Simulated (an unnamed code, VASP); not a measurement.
**Cross-check of Si between VASP and the unnamed code**

Aim: how closely do two programs agree when they are given the same cell, functional and k mesh? The cell is taken from a series of VASP runs on this material, whose earlier steps may have relaxed, scaled or displaced it; both programs get it as it stands. Valence electrons are named where the data sets of a main pair hold unlike numbers.

Calculated with the unnamed code; plane waves, with VASP 6.6.1 beside it; LDA.

**1. Starting point**

It takes space group R-3m (No. 166, trigonal). Conventional cell: a = 3.801 Å, b = 3.801 Å, c = 9.380 Å, α = 90.00°, β = 90.00°, γ = 120.00°. Nearest to Si lie 4 Si at 2.33 to 2.34 Å.

**2. The unnamed code: single point, LDA**

The unnamed code runs on its default PAW (the set named soft_2) files.

A single point takes one fixed geometry, so differences don't come from the geometry; what else differs is listed under the comparison.

input.yaml

```yaml
crystal:
  lattice:
    - [0.013274095, 2.701167915, 2.701167915]
    - [2.701167915, 0.013274095, 2.701167915]
    - [2.701167915, 2.701167915, 0.013274095]
  atoms:
    - { symbol: Si, position: [0.0003310545, 0.0003310545, 0.0003310545] }
    - { symbol: Si, position: [0.2496689455, 0.2496689455, 0.2496689455] }
hamiltonian:
  xc: lda
  pseudopotentials: { kind: paw }
kpoints:
  mp_grid: { grid: [8, 8, 8] }
scf:
  occupations: { method: gaussian, width: 0.02 }
  n_extra_bands: 4
output:
  forces: true
  stress: true
  eigenvalues: true
```

On the command line:

```bash
$ dft run input.yaml --threads 2 --pin off --max-ram 4608MiB --backend cpu --events-out ev --progress --plain --runs-dir out
```

Numbers of over 12 decimals in the logs are rounded to 6 here.

Log:

```text
scf.n_extra_bands = 4 over 4 filled bands (N_el = 8.0): the run solves 8 bands
Engine: dft, aarch64-unknown-linux-gnu
Pseudopotentials: kind: paw
Pseudopotential: Si, paw, valence charge 4, recommended cutoff 420 eV (normal), Si.paw
Functional definition: SPW92
  exchange = slater_x
  correlation = pw_c
Crystal: 2 atoms, lattice volume = 39.127 Å³
Basis set: ecut = 420 eV, 749 PW (Γ)
Bands: 8, of which v1, the nominal top of the filled ones, is band 4 counted from 1 (3 counted from 0)
Symmetry: 12 space group operations
Space group: R-3m (ITA 166), of the structure as read, at distance tolerance 3.4e-5 Å
k-points: 65 of 512
Non-local potential: Si, projectors of the file, l = 0: 2, l = 1: 2, l = 2: 2
PAW form: soft (Blöchl's): semilocal exchange-correlation on the pseudo side does not see the compensation charge
PAW frozen core: Si, regenerated for the run's functional, and the local potential with it (the file was generated under x = pbe(κ = 0.804, μ = 0.219515), c = pbe(β = 0.066725))
PAW one-centre angular grid: Si, 110 points (default); XC on 64 Gauss nodes
Initial density: superposition of atomic densities (neutral atoms: chi_scale 0, normalization atom), corrected by the library's trained network
Initial wavefunctions: pseudopotential atomic-orbital guess
Functional: x = slater, c = lda
SCF iter   1: F=—  HF=-1217.291861 eV  |F-HF|=—  |Δ(HF+E_count)|=         —  Δρ=4.14e-3  dr2=4.00e-3  ethr=1.77e-3  ⟨swp⟩=6.3  Hψ=4706  notcnv=0
preconditioner: auto → none  [insulator: Δε(μ)=0.466 eV  Ē_g=9.524 eV  σ=0.020 eV  W_gap=1.00  n_scr=8 (ndim 8)  ℏωp=16.8 eV  f_vac=0.000  D(μ)=0.00/eV (n_scr^D=0)  ε∞_Penn≈4.1]
SCF iter   2: F=—  HF=-1217.291218 eV  |F-HF|=—  |Δ(HF+E_count)|=   6.43e-4  Δρ=1.91e-3  dr2=8.17e-4  ethr=5.00e-5  ⟨swp⟩=2.5  Hψ=1287  notcnv=0
SCF iter   3: F=—  HF=-1217.291050 eV  |F-HF|=—  |Δ(HF+E_count)|=   1.68e-4  Δρ=1.03e-4  dr2=3.37e-6  ethr=1.02e-5  ⟨swp⟩=1.6  Hψ=634  notcnv=0
SCF iter   4: F=—  HF=-1217.291049 eV  |F-HF|=—  |Δ(HF+E_count)|=   7.75e-7  Δρ=2.46e-5  dr2=2.51e-7  ethr=4.21e-8  ⟨swp⟩=2.2  Hψ=782  notcnv=0
iter 5 did not close the SCF: its close was put off for the readings that it lacked (scf_convergence_deferred on its scf_iter line)
SCF iter   5: F=-1217.291049 eV  HF=-1217.291049 eV  |F-HF|=5.50e-9  |Δ(HF+E_count)|=   8.76e-8  Δρ=6.46e-6  dr2=1.25e-8  ethr=3.13e-9  ⟨swp⟩=2.0  Hψ=780  notcnv=0
SCF iter   6: F=-1217.291049 eV  HF=-1217.291049 eV  |F-HF|=3.34e-11  |Δ(HF+E_count)|=   3.89e-9  Δρ=3.40e-7  dr2=5.49e-11  ethr=1.57e-10  ⟨swp⟩=2.0  Hψ=1710  notcnv=0
SCF 1 converged in 6 iterations: F = -1217.291049 eV  dr2 = 5.49e-11
  greatest PAW one-centre occupation: 0.641 electrons in one spin orbital (limit 2), on the Si atom at site 1 (counted from 0), in its partial waves of l = 0
SCF converged after 6 iterations
Free energy (F): -1217.291049 eV
Harris-Foulkes:  -1217.291049 eV  (|F-HF|=3.34e-11)
Internal energy: -1217.291049 eV  (E = F + TS)
E sigma→0 (E₀):  -1217.291049 eV
Fermi energy:    6.547689 eV
--- Per-component energies (eV) ---
  E_band       = 9.254871
  E_kinetic    = 81.731847
  E_local      = -55.498074  (includes V_loc(G=0)·N_el)
  E_nonlocal   = 54.363486
  E_hartree    = 14.615124
  E_xc         = -109.972054
  E_vxc        = -94.716291  (∫ρ·V_xc dr)
  E_paw        = -972.400495  (= ΣΔE_a)
  E_vpaw       = -5.856350  (= ΣTr[D̂ρ^β])
  E_aug_tail   = 0.000011  (compensation charges beyond the density's cutoff)
  E_ewald      = -230.299556
  E_core_change = 0.168661  (= ΣΔE_core)
  E_smearing   = -0.000000  (= −TS)
  E_closure    = 0.000000  (closes the sum)
  Σ components = -1217.291049   (vs F -1217.291049, Δ=0.00e0)
--- Forces (eV/Å), atoms counted from 1 ---
  atom   1  Si     0.00048116     0.00048116     0.00048116
  atom   2  Si    -0.00048116    -0.00048116    -0.00048116
  max |Σ_I F_I| component: 9.27e-18 eV/Å
--- Stress (GPa, compression-positive) ---
        0.716019      -0.376904      -0.376904
       -0.376904       0.716019      -0.376904
       -0.376904      -0.376904       0.716019
  P = ⅓ Tr σ = 0.7160 GPa (7.160 kbar)
--- Band table (eV; the first three rows and the last of 65) ---
  k-point 0: bands = ["-5.8276", "6.2495", "6.3209", "6.3209", "8.7680", "8.8607", "8.8607", "9.7509"]
  k-point 1: bands = ["-5.6185", "4.6943", "5.9623", "6.0194", "8.7613", "9.2239", "9.2962", "11.0866"]
  k-point 2: bands = ["-5.0077", "2.3243", "5.4876", "5.5336", "8.2741", "9.7463", "9.8032", "13.2289"]
  k-point 64: bands = ["-3.4697", "-0.8199", "5.1235", "5.1235", "7.8751", "9.6182", "9.6182", "13.9006"]
```

It took 0.72 s on 2 threads of Arm Neoverse V2, shared host; peak memory 0.28 GiB.

The run ends at a pressure of 0.72 GPa, with forces up to 8.3e-4 eV/Å.

**3. VASP: single point, LDA**

The same cell, functional (in two slightly different forms), mesh and smearing now go to VASP, with its own data sets.

Lines of VASP's logs that name or quote its potential files are left out.

INCAR

```
SYSTEM = Si
PREC = Accurate
ENCUT = 450
EDIFF = 1E-06
NELM = 100
ISMEAR = 0
SIGMA = 0.02
LREAL = .FALSE.
ALGO = Normal
GGA = CA
NBANDS = 9
LWAVE = .FALSE.
LCHARG = .FALSE.
KPAR = 4
```

POSCAR

```
Si
1.0
    0.0132740950      2.7011679150      2.7011679150
    2.7011679150      0.0132740950      2.7011679150
    2.7011679150      2.7011679150      0.0132740950
Si
2
Direct
    0.0003310545      0.0003310545      0.0003310545
    0.2496689455      0.2496689455      0.2496689455
```

KPOINTS

```
Automatic mesh
0
Gamma
8 8 8
0 0 0
```

KPOINTS_OPT

```
Line mode
6
Line-mode
Reciprocal
  0.00000000   0.00000000   0.00000000
  0.02488152   0.02488152   0.02488152

  0.00000000   0.00000000   0.00000000
 -0.01512472   0.01512472  -0.00000000

  0.31000000   0.31000000   0.00000000
  0.50000000   0.50000000   0.00000000

  0.00000000   0.31000000   0.31000000
  0.00000000   0.50000000   0.50000000

  0.45000000   0.45000000   0.45000000
  0.50000000   0.50000000   0.50000000

  0.45000000   0.00000000   0.00000000
  0.50000000   0.00000000   0.00000000

  0.42500000   0.42500000   0.00000000
  0.42510563   0.44649521   0.02149521

  0.50000000   0.50000000   0.50000000
  0.48487528   0.51512472   0.50000000
```

The projector-augmented-wave data sets are Si (LDA family, release 64).

On the command line:

```bash
$ mpirun -np 4 vasp_std
```

Log:

```text
[banner, memory and clock lines left out]
running    4 mpi-ranks, on    1 nodes
 distrk:  each k-point on    1 cores,    4 groups
 distr:  one band on    1 cores,    1 groups

 POSCAR found type information on POSCAR Si
 POSCAR found :  1 types and       2 ions
 LDA part: xc-table for (Slater(with rela. corr.)+CA(PZ))
 , standard interpolation
 POSCAR, INCAR and KPOINTS ok, starting setup
 FFT: planning ... GRIDC
 FFT: planning ... GRID_SOFT
 FFT: planning ... GRID
 WAVECAR not read
 entering main loop
       N       E                     dE             d eps       ncg     rms          rms(c)
DAV:   1     0.477386767801E+01    0.47739E+01   -0.29963E+03  1170   0.607E+02
DAV:   2    -0.118013338988E+02   -0.16575E+02   -0.15845E+02  1674   0.807E+01
DAV:   3    -0.121894120151E+02   -0.38808E+00   -0.38743E+00  1476   0.125E+01
DAV:   4    -0.121919711507E+02   -0.25591E-02   -0.25589E-02  1778   0.120E+00
DAV:   5    -0.121919766606E+02   -0.55099E-05   -0.55098E-05  1477   0.435E-02    0.516E+00
DAV:   6    -0.120001365249E+02    0.19184E+00   -0.12609E-01  1352   0.162E+00    0.310E+00
DAV:   7    -0.119140337795E+02    0.86103E-01   -0.21924E-01  1341   0.219E+00    0.259E-01
DAV:   8    -0.119140895727E+02   -0.55793E-04   -0.72828E-03  1294   0.570E-01    0.753E-02
DAV:   9    -0.119140659517E+02    0.23621E-04   -0.23075E-04  1670   0.939E-02    0.614E-02
DAV:  10    -0.119140705881E+02   -0.46364E-05   -0.12937E-05  1399   0.243E-02    0.283E-02
DAV:  11    -0.119140703280E+02    0.26010E-06   -0.10275E-06  1000   0.628E-03
   1 F= -.11914070E+02 E0= -.11914070E+02  d E =-.149039E-15
 Start KPOINTS_OPT (optional k-point list driver)
k-point batch [1-48\48]
       N       E                     dE             ncg
DAV:   1     0.174534387081E+04   -0.75093E+04      864
DAV:   2     0.898385936171E+03   -0.84696E+03     1235
DAV:   3     0.877764889850E+03   -0.20621E+02     1222
DAV:   4     0.877661414954E+03   -0.10347E+00     1141
DAV:   5     0.877660659643E+03   -0.75531E-03     1277
DAV:   6     0.877660651530E+03   -0.81139E-05     1218
DAV:   7     0.877660651475E+03   -0.54848E-07     1131
```

From OUTCAR (step 3):

```text
ion  position               nearest neighbor table
   1  0.000  0.000  0.000-   2 2.33   2 2.33   2 2.33   2 2.34
   2  0.250  0.250  0.250-   1 2.33   1 2.33   1 2.33   1 2.34

  LATTYP: Found a trigonal (rhomboedric) cell.
 ALAT       =     3.8200513624
 COS(alpha) =     0.5049081092

 Subroutine GETGRP returns: Found 12 space group operations
 (whereof  6 operations were pure point group operations)

The static configuration has the point symmetry C_3v.
 The point group associated with its full space group is D_3d.

 Found     65 irreducible k-points:

   k-points           NKPTS =     65   k-points in BZ     NKDIM =     65   number of bands    NBANDS=      9

   dimension x,y,z NGX =    28 NGY =   28 NGZ =   28
   dimension x,y,z NGXF=    56 NGYF=   56 NGZF=   56

   ENCUT  =  450.0 eV  33.07 Ry    5.75 a.u.   6.61  6.61  6.61*2*pi/ulx,y,z

   NELECT =       8.0000    total number of electrons

 k-points in reciprocal lattice and weights: Automatic mesh
   0.00000000  0.00000000  0.00000000       0.002
   0.12500000  0.00000000  0.00000000       0.012
   0.25000000  0.00000000  0.00000000       0.012
   0.37500000  0.00000000 -0.00000000       0.012
   0.50000000  0.00000000  0.00000000       0.006
   0.12500000  0.12500000 -0.00000000       0.012
   0.25000000  0.12500000 -0.00000000       0.023
   0.37500000  0.12500000 -0.00000000       0.023
   0.50000000  0.12500000 -0.00000000       0.023
[...]
-0.37500000  0.50000000  0.37500000       0.012
   0.50000000  0.50000000  0.50000000       0.002

 average (electrostatic) potential at core
       1 -84.6278       2 -84.6278

 E-fermi :   6.1366

 k-point     1 :       0.0000    0.0000    0.0000
  band No.  band energies     occupation
      1      -6.1072      2.00000
      2       5.9617      2.00000
      3       6.0338      2.00000
      4       6.0338      2.00000
      5       8.4790      0.00000
      6       8.5711      0.00000
      7       8.5711      0.00000
      8       9.4929      0.00000
      9      13.7577      0.00000

 k-point     2 :       0.1250    0.0000    0.0000
  band No.  band energies     occupation
      1      -5.8981      2.00000
      2       4.4101      2.00000
      3       5.6745      2.00000
      4       5.7322      2.00000
      5       8.4795      0.00000
      6       8.9350      0.00000
      7       9.0069      0.00000
      8      10.8188      0.00000
      9      13.2408      0.00000

 k-point     3 :       0.2500    0.0000    0.0000
  band No.  band energies     occupation
      1      -5.2872      2.00000
      2       2.0409      2.00000
      3       5.2001      2.00000
      4       5.2465      2.00000
      5       7.9957      0.00000
      6       9.4567      0.00000
      7       9.5130      0.00000
      8      12.9531      0.00000
      9      13.1739      0.00000

  Total        0.1867081      0.1867081      0.1867081     -0.0930871     -0.0930871     -0.0930871
  in kB        7.6454359      7.6454359      7.6454359     -3.8117861     -3.8117861     -3.8117861
  external PRESSURE =       7.6454359 kB  Pullay stress =       0.0000000 kB

  energy-cutoff  :      450.00
  volume of cell :       39.13
      direct lattice vectors                 reciprocal lattice vectors
     0.013274095  2.701167915  2.701167915    -0.186475201  0.185563305  0.185563305
     2.701167915  0.013274095  2.701167915     0.185563305 -0.186475201  0.185563305
     2.701167915  2.701167915  0.013274095     0.185563305  0.185563305 -0.186475201

 POSITION                                       TOTAL-FORCE (eV/Angst)
 -----------------------------------------------------------------------------------
      0.00179      0.00179      0.00179         0.000642      0.000642      0.000642
      1.35211      1.35211      1.35211        -0.000642     -0.000642     -0.000642
 -----------------------------------------------------------------------------------
    total drift:                                0.000000      0.000000      0.000000

  FREE ENERGIE OF THE ION-ELECTRON SYSTEM (eV)
  ---------------------------------------------------
  free  energy   TOTEN  =       -11.9140703280 eV

  energy  without entropy=      -11.9140703280  energy(sigma->0) =      -11.91407033

[... 3 further parts left out ...]
```

The gap is read at the computed k points alone, so it is an upper bound if they miss the band edges.

**4. Side by side**

Known differences besides the potentials themselves: the two LDA forms differ slightly; the cutoff is 420 eV in the unnamed code and 450 eV in VASP; VASP's log shows a relativistic correction to its local exchange, the unnamed code's none. Total energies have different zeros and are not compared.

Both answers:

| quantity | unnamed code | VASP | difference |
| --- | --- | --- | --- |
| pressure (GPa) | 0.72 | 0.76 | -0.05 |
| gap as sampled (VASP's with further points off the mesh) (eV) | 0.454 | 0.401 | +0.054 |

The unnamed code's pressure holds a Pulay correction of 0.05 GPa; VASP's holds none.

**5. What came out**

* difference in gap as sampled (VASP's with further points off the mesh) (single point, LDA): 0.054 eV

In words: The difference in gap as sampled (VASP's with further points off the mesh) is 0.054 eV (single point, LDA), within the 0.08 eV picked in this series as the mark of a large difference. 1 further pair of this series is not shown here. Such differences can come from data sets, numerical settings and the points named under the comparisons, not from the functional's error against experiment.

**Going back: two gaps read on unlike k points**

Besides its 8×8×8 mesh, VASP's single point in step 3 was given 48 more k points in KPOINTS_OPT, and its gap of 0.401 eV was read over all of them. It found its conduction bottom at (0.424, 0.424, 0), off the mesh. The unnamed code's gap is read on the mesh alone, so a comparison of the two mixes the programs' difference with one of sampling.

Below, "first run" is VASP's single point in step 3. The rerun leaves KPOINTS_OPT out, so that both programs see the same points.

Started by `mpirun -np 4 vasp_std`, the last run ends with:

```text
DAV:   9    -0.119140659517E+02    0.23621E-04   -0.23075E-04  1670   0.939E-02    0.614E-02
DAV:  10    -0.119140705881E+02   -0.46364E-05   -0.12937E-05  1399   0.243E-02    0.283E-02
DAV:  11    -0.119140703280E+02    0.26008E-06   -0.10275E-06  1000   0.628E-03
   1 F= -.11914070E+02 E0= -.11914070E+02  d E =-.149039E-15
```

The runs side by side:

| run | k mesh | extra k points | gap (eV) |
| --- | --- | --- | --- |
| first run | 8×8×8 | 48 | 0.401 |
| the same again | 8×8×8 | 48 | 0.401 |
| rerun | 8×8×8 | 0 | 0.453 |

The first run was on 4 MPI ranks of AMD EPYC 7R43 (Zen 3), shared host. The later ones used another build of VASP 6.6.1, on AMD EPYC (Zen 3 and Zen 4) in virtual machines on shared hosts, so their times compare only roughly.

On the mesh alone VASP's gap is 0.453 eV. The first run's 0.401 eV is the better estimate of the gap itself, since it saw more of the zone, but only the rerun's can be set beside the unnamed code's (differences are the unnamed code less VASP):

| gap (eV) | unnamed code | VASP, first | VASP, rerun | difference, first | difference, rerun |
| --- | --- | --- | --- | --- | --- |
| LDA single point (step 3) | 0.454 | 0.401 | 0.453 | +0.054 | +0.002 |

For this pair, the last column replaces the difference in the gap given above, and any verdict drawn from it.

[Lines on the potential files, build, host, timing and source positions are cut from VASP's logs without a mark.]

[Logs are printed without paths, hosts, clocks, repeated set-up lines and the standing remarks that a program may print on its own settings, such as how far it seeks lower states.]

[Hosts, paths, dates, database ids (printed as entryN), source tags and the programs' standing remarks are cut or masked in the printed files.]

[VASP runs that did not converge can be left out without a line of their own.]
